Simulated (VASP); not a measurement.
Crystal: SnF3.

```xyz
8
Lattice="2.9522 1.8114 5.0917 -2.9065 1.7015 5.1019 -0.0723 -3.4633 5.0802" Properties=species:S:1:pos:R:3 pbc="T T T"
Sn    0.0181   -0.0165    7.5579
Sn    2.7707   -1.6644   10.1239
F     1.0101   -1.2257    8.7764
F    -1.0676    1.2896    6.3714
F     0.5022    1.5626    8.8120
F    -0.6233   -1.5673    6.4960
F    -1.5984   -0.3138    8.7082
F     1.6406    0.3145    6.5304
```

The cell was built by a generator and needn't be a form met in nature.

```yaml
Program: VASP 6.6.1
Task: relaxation of cell and atoms
Functional: PBE
Potentials_or_basis: VASP PAW PBE potentials, release 64 (Sn_d, F)
Cutoff: 520 eV
k_mesh: 4 × 4 × 4
Occupations: gaussian, width 0.05 eV
Spin: no spin polarisation
```

At the start: pressure 0.5 GPa; volume 19.45 Å³/atom.

Problem. Where does the relaxation end?

Solution. Over 17 steps the energy falls by 22.2 meV/atom; space group P-1 (No. 2, to 0.05 Å).

The path:
| step | energy change (eV) | largest force (eV/Å) | pressure (GPa) | volume (Å³) |
| --- | --- | --- | --- | --- |
| 1 | 0.0000 | 2.1503 | 0.53 | 155.64 |
| 2 | -0.0882 | 1.3660 | -0.55 | 157.08 |
| 3 | -0.1173 | 0.4806 | -0.39 | 156.59 |
| 4 | -0.1450 | 0.3679 | 0.00 | 155.74 |
| 5 | -0.1510 | 0.6705 | 0.42 | 155.04 |
| 6 | -0.1679 | 0.2709 | 0.31 | 155.17 |
| 7 | -0.1710 | 0.1903 | 0.20 | 155.25 |
| 8 | -0.1739 | 0.0916 | -0.07 | 155.64 |
| 9 | -0.1740 | 0.1057 | -0.13 | 155.73 |
| 10 | -0.1754 | 0.0639 | -0.05 | 155.60 |
| 11 | -0.1766 | 0.0675 | 0.09 | 155.37 |
| 12 | -0.1767 | 0.0763 | 0.16 | 155.32 |
| 13 | -0.1774 | 0.0379 | -0.07 | 155.59 |
| 14 | -0.1774 | 0.0456 | 0.00 | 155.57 |
| 15 | -0.1774 | 0.0388 | -0.01 | 155.58 |
| 16 | -0.1774 | 0.0404 | -0.02 | 155.58 |
| 17 | -0.1777 | 0.0275 | 0.00 | 155.58 |

Final structure:
```xyz
8
Lattice="2.9695 1.7377 5.1237 -2.9324 1.7092 5.1121 -0.0073 -3.4294 5.1118" Properties=species:S:1:pos:R:3 pbc="T T T"
Sn   -0.0041   -0.0077    7.6401
Sn    2.9408    1.7225    5.0888
F     1.0498   -1.2642    8.8122
F    -1.0216    1.2412    6.4348
F     0.5103    1.5373    8.8229
F    -0.5478   -1.5576    6.4789
F    -1.6319   -0.3047    8.7846
F     1.6434    0.2938    6.5222
```

Timing: the PBE cell relaxation behind this (8 atoms in its input) needed 7 min (wall time) on 2 MPI ranks of Intel Xeon Platinum 8488C (Sapphire Rapids). The command was `mpirun -np 2 vasp_std > vasp.out`. The host was shared, so the time is rough.

A closer look at the VASP input:

The output of the VASP run above holds a warning:

```
You have a (more or less) 'small supercell' and for smaller cells
it is recommended to use the reciprocal-space projection scheme!
The real-space optimization is not efficient for small cells and it
is also less accurate ...
Therefore, set LREAL=.FALSE. in the INCAR file.
```

LREAL = Auto evaluates the projectors on a real-space grid. That approximation is meant to save time in large cells, and LREAL = .FALSE. avoids its error.

So the calculation was run again with this line in the INCAR, all else as before:

```
LREAL = .FALSE.
```

The warning no longer appears.

|  | first run | second run |
| --- | --- | --- |
| relaxed volume per atom (Å³) | 19.45 | 19.47 |

Here the values hardly move, which could only be known by checking.

Both runs used VASP 6.6.1, the later one in a build with local bug fixes. The second took 13 min on one core of an Intel Xeon 6975P-C, on a shared host.
